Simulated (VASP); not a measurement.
# HOs4C in VASP: relaxation of the atoms with PBEsol

Aim: the relaxation of the atoms of HOs4C with PBEsol.

Everything below comes from runs of VASP 6.6.1. Logs are shortened: lines on timing, memory, paths and dates and some standing lists are left out, and cuts for length are marked.

## (1) The cell of the first run

The cell holds a slab with vacuum, 6 atoms: a = 2.701 Å, b = 2.701 Å, c = 26.717 Å, α = 90.00°, β = 90.00°, γ = 120.00°.

## (2) Relaxation of the atoms, PBEsol

Input file INCAR:

```
PREC = Accurate
ENCUT = 520
EDIFF = 1E-6
ISMEAR = 0
SIGMA = 0.1
LREAL = F
LASPH = T
NELM = 60
ALGO = Normal
ISIF = 2
LWAVE = F
LCHARG = F
LDIPOL = T
IDIPOL = 3
DIPOL = 0.5 0.5 0.516
GGA = PS
IBRION = 2
NSW = 90
EDIFFG = -0.03
```

Input file KPOINTS:

```
regular mesh
0
Gamma
  12 12 1
```

Input file POSCAR:

```
HOs4C
1.0
    2.7013757170      0.0000000000      0.0000000000
   -1.3506878585      2.3394599961      0.0000000000
    0.0000000000      0.0000000000     26.7169921102
Os C H
4 1 1
Selective dynamics
Direct
    0.6666666667      0.3333333333      0.3181495868  F F F
    0.3333333333      0.6666666667      0.4007061870  F F F
    0.0000000000      0.0000000000      0.4840778151  T T T
    0.6666666667      0.3333333333      0.5632937234  T T T
    0.6666666667      0.3333333333      0.6456383223  T T T
    0.6666666667      0.3333333333      0.6868106218  T T T
```

Potentials or basis: VASP PAW PBE potentials, release 64 (Os, C, H).

Run with:

```bash
$ cat potpaw_PBE.64/Os/POTCAR potpaw_PBE.64/C/POTCAR potpaw_PBE.64/H/POTCAR > POTCAR
$ mpirun -np 1 vasp_std > vasp.out
```

OUTCAR:

```text
PREC = Accurate
   ENCUT = 520
   EDIFF = 1E-6
   ISMEAR = 0
   LREAL = F
   LASPH = T
   NELM = 60
   ISIF = 2
   GGA = PS
   IBRION = 2
   NSW = 90
   EDIFFG = -0.03

 ion  position               nearest neighbor table
   1  0.667  0.333  0.318-   2 2.70   2 2.70   2 2.70
   2  0.333  0.667  0.401-   1 2.70   1 2.70   1 2.70   3 2.72   3 2.72   3 2.72
   3  0.000  0.000  0.484-   4 2.63   4 2.63   4 2.63   2 2.72   2 2.72   2 2.72
   4  0.667  0.333  0.563-   5 2.20   3 2.63   3 2.63   3 2.63
   5  0.667  0.333  0.646-   6 1.10   4 2.20
   6  0.667  0.333  0.687-   5 1.10

  LATTYP: Found a hexagonal cell.
 ALAT       =     2.7013757170
 C/A-ratio  =     9.8901429898

  Lattice vectors:

 A1 = (   2.7013757170,   0.0000000000,   0.0000000000)
 A2 = (  -1.3506878585,   2.3394599961,   0.0000000000)
 A3 = (   0.0000000000,   0.0000000000,  26.7169921102)

Analysis of symmetry for initial positions (statically):
=====================================================================
 Subroutine PRICEL returns:
 Original cell was already a primitive cell.

 Routine SETGRP: Setting up the symmetry group for a
 hexagonal supercell.

 Subroutine GETGRP returns: Found  6 space group operations
 (whereof  6 operations were pure point group operations)
 out of a pool of 24 trial point group operations.

The static configuration has the point symmetry C_3v.

Analysis of symmetry for dynamics (positions and initial velocities):
=====================================================================
 Subroutine PRICEL returns:
 Original cell was already a primitive cell.

 Routine SETGRP: Setting up the symmetry group for a
 hexagonal supercell.

 Subroutine GETGRP returns: Found  6 space group operations
 (whereof  6 operations were pure point group operations)
 out of a pool of 24 trial point group operations.

The dynamic configuration has the point symmetry C_3v.

Analysis of constrained symmetry for selective dynamics:
=====================================================================
 Subroutine PRICEL returns:
 Original cell was already a primitive cell.

 Routine SETGRP: Setting up the symmetry group for a
 hexagonal supercell.

 Subroutine GETGRP returns: Found  6 space group operations
 (whereof  6 operations were pure point group operations)
 out of a pool of 24 trial point group operations.

The constrained configuration has the point symmetry C_3v.

 Subroutine INISYM returns: Found  6 space group operations
 (whereof  6 operations are pure point group operations),
 and found     1 'primitive' translations
[... 127 lines left out ...]
   LRPA    =     F    only Hartree local field effects (RPA)
 conjugate gradient relaxation of ions
 non-spin polarized calculation
 Gauss-broadening in eV      SIGMA  =   0.10
  energy-cutoff  :      520.00
  volume of cell :      168.84
 maximum number of plane-waves:      4611
 NGX is ok and might be reduce to    20
   NGX =  9   NGY =  9   NGZ = 99

 dipolmoment           0.000000      0.000000      0.011766 electrons x Angstroem

--------------------------------------- Ionic step        1  -------------------------------------------

 number of electron      37.0000001 magnetization

 Free energy of the ion-electron system (eV)
  ---------------------------------------------------
  ext. energy  EPLUGINS =         0.00000000
  ---------------------------------------------------
  free energy    TOTEN  =       -56.05285589 eV

  energy without entropy =      -56.02591316  energy(sigma->0) =      -56.03938453

------------------------ aborting loop because EDIFF is reached ----------------------------------------

  FORCE on cell =-STRESS in cart. coord.  units (eV):
  Direction    XX          YY          ZZ          XY          YZ          ZX
  --------------------------------------------------------------------------------------
  -------------------------------------------------------------------------------------
  Total       -3.7980579     -3.7980579     -7.7872289      0.0000000      0.0000000     -0.0000000
  in kB      -36.0399339    -36.0399339    -73.8933479      0.0000000      0.0000000     -0.0000000
  external PRESSURE =     -48.6577386 kB  Pullay stress =       0.0000000 kB
[... 101 lines left out ...]
  FREE ENERGIE OF THE ION-ELECTRON SYSTEM (eV)
  ---------------------------------------------------
  free  energy   TOTEN  =       -56.4854382205 eV

  energy  without entropy=      -56.4608080220  energy(sigma->0) =      -56.47312312

[... ionic steps 4 to 21 ...]

--------------------------------------- Ionic step       22  -------------------------------------------

 number of electron      37.0000001 magnetization

------------------------ aborting loop because EDIFF is reached ----------------------------------------
[... 75 lines left out ...]
--------------------------------------- Ionic step       24  -------------------------------------------

 number of electron      37.0000001 magnetization

 dipolmoment           0.000000      0.000000     -0.112052 electrons x Angstroem

 Free energy of the ion-electron system (eV)
  ---------------------------------------------------
  ext. energy  EPLUGINS =         0.00000000
  ---------------------------------------------------
  free energy    TOTEN  =       -56.97656335 eV

  energy without entropy =      -56.95151210  energy(sigma->0) =      -56.96403772

 E-fermi :   1.2094     XC(G=0):  -6.1891

 val. band max:        1.1942709040   @ k =   0.3333   0.1667   0.0000
 cond. band min:       1.2205283874   @ k =   0.0833   0.0833   0.0000
 fundamental gap:      0.0262574834
 Fermi energy:         1.2093544844

 k-point     1 :       0.0000    0.0000    0.0000
  band No.  band energies     occupation
      1     -12.7064      2.00000
      2      -9.1771      2.00000
      3      -7.8960      2.00000
      4      -6.6532      2.00000
      5      -6.4542      2.00000
      6      -6.1182      2.00000
[... 464 lines left out ...]
     21       2.2595      0.00000
     22       3.0782      0.00000

------------------------ aborting loop because EDIFF is reached ----------------------------------------

 vacuum level on the upper side and lower side of the slab       (xc-potential included)        -1.645         1.492

  FORCE on cell =-STRESS in cart. coord.  units (eV):
  Direction    XX          YY          ZZ          XY          YZ          ZX
  --------------------------------------------------------------------------------------
  -------------------------------------------------------------------------------------
  Total        0.1575602      0.1575602     -2.1698827      0.0000000      0.0000000     -0.0000000
  in kB        1.4950954      1.4950954    -20.5901097      0.0000000      0.0000000     -0.0000000
  external PRESSURE =      -5.8666396 kB  Pullay stress =       0.0000000 kB
[... 21 lines left out ...]
  FREE ENERGIE OF THE ION-ELECTRON SYSTEM (eV)
  ---------------------------------------------------
  free  energy   TOTEN  =       -56.9765633515 eV

  energy  without entropy=      -56.9515120960  energy(sigma->0) =      -56.96403772

 reached required accuracy - stopping structural energy minimisation

 vacuum level on the upper side and lower side of the slab         3.350         6.551
```

OSZICAR:

```text
N       E                     dE             d eps       ncg     rms          rms(c)
DAV:   1     0.272588324740E+03    0.27259E+03   -0.15367E+04   844   0.140E+03
DAV:   2    -0.253195508795E+02   -0.29791E+03   -0.28560E+03  1010   0.429E+02
[... 346 lines left out ...]
DAV:   2    -0.569799446322E+02   -0.34118E-02   -0.22516E-02  1552   0.850E-01    0.321E-01
DAV:   3    -0.569765756368E+02    0.33690E-02   -0.20196E-02  1504   0.808E-01    0.468E-02
DAV:   4    -0.569765743264E+02    0.13104E-05   -0.61485E-04  1306   0.163E-01    0.317E-02
DAV:   5    -0.569765682506E+02    0.60758E-05   -0.12435E-04  1366   0.826E-02    0.244E-02
DAV:   6    -0.569765703083E+02   -0.20577E-05   -0.60407E-05  1410   0.569E-02    0.217E-02
DAV:   7    -0.569765643150E+02    0.59932E-05   -0.54879E-05  1368   0.538E-02    0.725E-03
DAV:   8    -0.569765633515E+02    0.96353E-06   -0.85408E-06  1094   0.221E-02
  24 F= -.56976563E+02 E0= -.56964038E+02  d E =-.131745E-03
```

CONTCAR:

```text
HOs4C
   1.00000000000000
     2.7013757169999999    0.0000000000000000    0.0000000000000000
    -1.3506878584999999    2.3394599961000000    0.0000000000000000
     0.0000000000000000    0.0000000000000000   26.7169921101999996
  Os              C               H
     4     1     1
Selective dynamics
Direct
     0.6666666667000030    0.3333333332999970    0.3181495867999971   F   F   F
     0.3333333332999970    0.6666666667000030    0.4007061869999973   F   F   F
     1.0000000000000000    0.0000000000000000    0.4819295477008611   T   T   T
     0.6666666667000030    0.3333333332999970    0.5693878934787414   T   T   T
     0.6666666667000030    0.3333333332999970    0.6353200508729527   T   T   T
     0.6666666667000030    0.3333333332999970    0.6764348104764106   T   T   T

  0.00000000E+00  0.00000000E+00  0.00000000E+00
  0.00000000E+00  0.00000000E+00  0.00000000E+00
  0.00000000E+00  0.00000000E+00  0.00000000E+00
  0.00000000E+00  0.00000000E+00  0.00000000E+00
  0.00000000E+00  0.00000000E+00  0.00000000E+00
  0.00000000E+00  0.00000000E+00  0.00000000E+00
```

It took 43 min on 1 thread of Intel Xeon 8259CL, shared host; peak memory 0.32 GiB.

Results:

```yaml
Free_energy: -56.9766 eV
Energy_gained_by_relaxing: 154.0 meV/atom
Ionic_steps: 24
```

The path:
| step | energy change (eV) | largest force on free atoms (eV/Å) | pressure (GPa) |
| --- | --- | --- | --- |
| 1 | 0.0000 | 2.6309 | -4.87 |
| 2 | -0.3816 | 2.8831 | -5.30 |
| 3 | -0.4326 | 3.6934 | -3.60 |
| 4 | -0.4470 | 3.3630 | -4.72 |
| 5 | -0.6807 | 3.1573 | -2.70 |
| 6 | -0.6819 | 3.4190 | -2.51 |
| 7 | -0.8822 | 0.4474 | -2.03 |
| 8 | -0.8854 | 0.4941 | -2.12 |
| 9 | -0.8853 | 0.4855 | -2.10 |
| 10 | -0.8890 | 0.2494 | -2.26 |
| 11 | -0.8898 | 0.4389 | -2.38 |
| 12 | -0.8925 | 0.3071 | -2.34 |
| 13 | -0.8946 | 0.6030 | -2.24 |
| 14 | -0.8968 | 0.5772 | -2.18 |
| 15 | -0.9026 | 0.5053 | -2.02 |
| 16 | -0.9116 | 0.3573 | -1.70 |
| 17 | -0.9182 | 0.4244 | -1.01 |
| 18 | -0.9212 | 0.2412 | -0.55 |
| 19 | -0.9213 | 0.2517 | -0.62 |
| 20 | -0.9228 | 0.1723 | -0.57 |
| 21 | -0.9232 | 0.1122 | -0.53 |
| 22 | -0.9236 | 0.0832 | -0.53 |
| 23 | -0.9236 | 0.0826 | -0.52 |
| 24 | -0.9237 | 0.0227 | -0.59 |

Final structure:
```yaml
crystal:
  lattice:
    - [2.70138, 0.00000, 0.00000]
    - [-1.35069, 2.33946, 0.00000]
    - [0.00000, 0.00000, 26.71699]
  atoms:
    - { symbol: Os, position: [0.66667, 0.33333, 0.31815] }
    - { symbol: Os, position: [0.33333, 0.66667, 0.40071] }
    - { symbol: Os, position: [0.00000, 0.00000, 0.48193] }
    - { symbol: Os, position: [0.66667, 0.33333, 0.56939] }
    - { symbol: C, position: [0.66667, 0.33333, 0.63532] }
    - { symbol: H, position: [0.66667, 0.33333, 0.67643] }
```

Levels at points of the mesh, in eV from the Fermi level:
```
           k point  band 15  band 16  band 17  band 18  band 19  band 20  band 21  band 22
(0.00, 0.00, 0.00)    -2.23    -2.23    -2.22    -0.85    -0.85    -0.18    -0.04    -0.04
(0.50, 0.00, 0.00)    -0.71    -0.37     0.88     1.55     1.56     2.47     2.67     2.86
```

Caveat: the highest band isn't always empty, so the run may have too few bands; the PAW data sets were made with another functional, which shifts forces and pressure a little; spin-orbit coupling is left out, which moves the levels of the heavy elements.

Checking the settings:

The output of the VASP run above holds a warning:

```
Your highest band is occupied at some k-points! Unless you are
performing a calculation for an insulator or semiconductor, without
unoccupied bands, you have included TOO FEW BANDS!! Please increase
the parameter NBANDS in file INCAR to ensure that the highest band
is unoccupied at all k-points. It is always recommended to include
a few unoccupied bands to accelerate the convergence of
molecular-dynamics runs (even for insulators or semiconductors),
since the presence of unoccupied bands improves wavefunction
prediction and helps to suppress 'band-crossings'.
```

With 22 bands the highest one wasn't always empty. A run without an empty band can't tell whether further states should be occupied, and if they should, its results are off.

So the calculation was run again with this line in the INCAR, all else as before:

```
NBANDS = 31
```

The warning no longer appears.

|  | first run | second run |
| --- | --- | --- |
| energy per atom, σ → 0 (eV) | -9.4940 | -9.4940 |
| pressure (GPa) | -0.59 | -0.58 |

Here the values hardly move, which could only be known by checking.

Both runs used VASP 6.6.1, the later one in a build with local bug fixes. The second took 23 min on one core of an Intel Xeon 6975P-C, on a shared host.
